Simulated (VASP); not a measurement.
Set up this calculation in VASP 6.6.1, as the native input.

```
Task                            : G0W0 quasiparticle levels
Functional                      : PBE
Potentials or basis             : VASP PAW PBE potentials, release 64 (Ga_d_GW, N_GW)
Cutoff                          : 500 eV
k mesh                          : 6 × 6 × 6
Occupations                     : gaussian, width 0.01 eV
Spin                            : no spin polarisation
Dipole correction               : no
GW scheme                       : G0W0
GW iterations                   : 1
Cutoff of the response function : 100
Frequency points                : 96
Empty bands                     : 42
Further INCAR settings          : ALGO = EVGW0; EDIFF = 1e-08; NBANDS = 51
```

The system is GaN.

```xyz
2
Lattice="0.0000 2.1085 2.1085 2.1085 0.0000 2.1085 2.1085 2.1085 0.0000" Properties=species:S:1:pos:R:3 pbc="T T T"
Ga    2.1085    2.1085    2.1085
N     0.0000    0.0000    0.0000
```

These files were run (other wordings do the same):

POSCAR

```
GaN
1.0
    0.0000000000      2.1085153685      2.1085153685
    2.1085153685      0.0000000000      2.1085153685
    2.1085153685      2.1085153685      0.0000000000
Ga N
1 1
Direct
    0.5000000000      0.5000000000      0.5000000000
    0.0000000000      0.0000000000      0.0000000000
```

INCAR.step1

```
SYSTEM = GaN
  PREC = Accurate
  ENCUT = 500
  EDIFF = 1E-8
  ISMEAR = 0
  SIGMA = 0.01
  LREAL = .False.
  LASPH = .True.
  NELM = 100
  ALGO = Normal
  LWAVE = .True.
  LCHARG = .False.
  GGA = PE
```

INCAR.step2

```
SYSTEM = GaN
  PREC = Accurate
  ENCUT = 500
  EDIFF = 1E-8
  ISMEAR = 0
  SIGMA = 0.01
  LREAL = .False.
  LASPH = .True.
  NELM = 1
  ALGO = Exact
  LWAVE = .True.
  LCHARG = .False.
  GGA = PE
  NBANDS = 51
  LOPTICS = .True.
  ISTART = 1
```

INCAR.step3

```
SYSTEM = GaN
  PREC = Accurate
  ENCUT = 500
  EDIFF = 1E-8
  ISMEAR = 0
  SIGMA = 0.01
  LREAL = .False.
  LASPH = .True.
  ALGO = EVGW0
  LWAVE = .False.
  LCHARG = .False.
  GGA = PE
  NELMGW = 1
  NBANDS = 51
  ENCUTGW = 100.0
  NOMEGA = 96
  PRECFOCK = Fast
  ISTART = 1
  NBANDSGW = 17
  OMEGAMAX = 30
```

KPOINTS

```
regular mesh
0
Gamma
  6 6 6
  0 0 0
```

Potentials or basis: VASP PAW PBE potentials, release 64 (Ga_d_GW, N_GW).

Run with:

```console
$ cat potpaw_PBE.64/Ga_d_GW/POTCAR potpaw_PBE.64/N_GW/POTCAR > POTCAR
$ cp INCAR.step1 INCAR
$ mpirun -np 1 vasp_std > vasp.out
$ cp INCAR.step2 INCAR
$ mpirun -np 1 vasp_std > vasp.out
$ cp INCAR.step3 INCAR
$ mpirun -np 1 vasp_std > vasp.out
```

Results of the run:

| Quantity | Value |
| --- | --- |
| Quasiparticle gap | 1.47 eV |
| Least direct quasiparticle gap | 3.81 eV |
| Band gap of the starting levels on the mesh | 0.62 eV |
| Least direct gap of the starting levels on the mesh | 2.83 eV |

Caveat: the k points lie up to 0.43 Å⁻¹ apart; screening cutoff and mesh are small and nothing is extrapolated, so the quasiparticle values aren't converged.

It took 4.9 min on 1 thread of Intel(R) Xeon(R) Platinum 8259CL CPU @ 2.50GHz (Skylake/Cascade Lake) (shared host), peak memory 0.3 GiB.

Follow-up:

There is a warning in the output of the VASP run above:

```
Automatic setting of frequency mesh for GW failed. Frequency mesh
properly not suitable for determining QP energies. Consider
increasing number of kpoints.
```

The frequency grid, with NOMEGA = 96 and OMEGAMAX = 30, is too coarse for a Kohn–Sham gap of 0.62 eV. The warning speaks of k-points, but it appears when OMEGAMAX/NOMEGA is more than about half the Kohn–Sham gap, and a denser frequency grid ends it on the same k mesh.

The run was repeated with this line in the INCAR, all else as before:

```
NOMEGA = 192
```

The warning no longer appears. A third run, with NOMEGA = 288, tests whether that is enough.

|  | first run | second run | third run |
| --- | --- | --- | --- |
| quasiparticle gap (eV) | 1.47 | 1.47 | 1.46 |
| least direct quasiparticle gap (eV) | 3.81 | 3.80 | 3.80 |

Here the coarse grid did little harm: the three values of the gap lie within 0.01 eV, and those of the direct gap within 0.01 eV. That could only be known by checking. The k mesh, the bands and the response cutoff are unchanged, so this says nothing about their convergence.

All runs used VASP 6.6.1, the later ones in a build with local bug fixes that don't change this comparison. The second took 167 s on one core of an Intel Xeon 6975P-C, on a shared host.
